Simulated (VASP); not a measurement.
# PbSe: G0W0 quasiparticle levels with LDA

PbSe:

```
Pb Se
1.0
     0.00000    3.42320    3.42320
     3.42320    0.00000    3.42320
     3.42320    3.42320    0.00000
Pb Se
1 1
Direct
  0.00000 0.00000 0.00000
  0.25000 0.25000 0.25000
```

```yaml
Program: VASP 6.6.1
Task: G0W0 quasiparticle levels
Functional: LDA
Potentials_or_basis: VASP PAW LDA potentials, release 64 (Pb_d_GW, Se_GW)
Cutoff: 500 eV
k_mesh: 2 × 2 × 2
Occupations: gaussian, width 0.01 eV
Spin: no spin polarisation
Dipole_correction: no
GW_scheme: G0W0
GW_iterations: 1
Cutoff_of_the_response_function: 80
Frequency_points: 48
Empty_bands: 60
Further_INCAR_settings: ALGO = EVGW0; EDIFF = 1e-08; NBANDS = 71
```

The band gap on the k mesh, mean-field level is 1.01 eV, direct. The quasiparticle gap is 2.56 eV. The least direct quasiparticle gap is 2.56 eV.

Mean-field levels at points of the mesh, in eV from the valence-band top:
```
           k point  band 7  band 8  band 9  band 10  band 11  band 12  band 13  band 14  band 15
(0.00, 0.00, 0.00)  -12.28   -5.94   -1.07    -1.07    -1.07     2.56     2.56     2.56     4.99
(0.50, 0.00, 0.00)  -11.68   -7.41   -1.62    -1.62    -1.54     3.32     3.32     4.06     6.81
(0.50, 0.50, 0.00)  -11.45   -7.77   -2.33    -2.33     0.00     1.01     5.30     5.30     6.27
```

It took 52 s on 1 thread of Intel(R) Xeon(R) Platinum 8559C (Emerald Rapids), with other jobs on the host, peak memory 0.63 GiB.

Caveat: the k points lie up to 0.79 Å⁻¹ apart; screening cutoff and mesh are small and nothing is extrapolated, so the quasiparticle values aren't converged; spin-orbit coupling is left out, which moves the levels of the heavy elements. A k mesh can miss the band edges.

A second look at the settings:

The output of the VASP run above holds a warning:

```
Automatic setting of frequency mesh for GW failed. Frequency mesh
properly not suitable for determining QP energies. Consider
increasing number of kpoints.
```

The frequency grid, with NOMEGA = 48 and OMEGAMAX left to VASP, is too coarse for a Kohn–Sham gap of 1.01 eV. The warning speaks of k-points, but it appears when OMEGAMAX/NOMEGA is more than about half the Kohn–Sham gap, and a denser frequency grid ends it on the same k mesh.

The run was repeated with these lines in the INCAR, all else as before:

```
NOMEGA = 96
OMEGAMAX = 30
```

The warning no longer appears. A third run, with NOMEGA = 192, tests whether that is enough.

|  | first run | second run | third run |
| --- | --- | --- | --- |
| quasiparticle gap (eV) | 2.56 | 1.64 | 1.63 |

The coarse grid made the gap 0.92 eV wider than the second run's. Refining further moves it by only 0.01 eV, so about 1.63 eV is the value to keep from these settings. The k mesh, the bands and the response cutoff are unchanged, so this says nothing about their convergence.

All runs used VASP 6.6.1, the later ones in a build with local bug fixes that don't change this comparison. The second took 65 s on one core of an Intel Xeon Platinum 8375C, on a shared host.

The run was launched with:

```sh
cat potpaw_LDA.64/Pb_d_GW/POTCAR potpaw_LDA.64/Se_GW/POTCAR > POTCAR
cp INCAR.step1 INCAR
mpirun -np 1 vasp_std > vasp.out
cp INCAR.step2 INCAR
mpirun -np 1 vasp_std > vasp.out
cp INCAR.step3 INCAR
mpirun -np 1 vasp_std > vasp.out
```
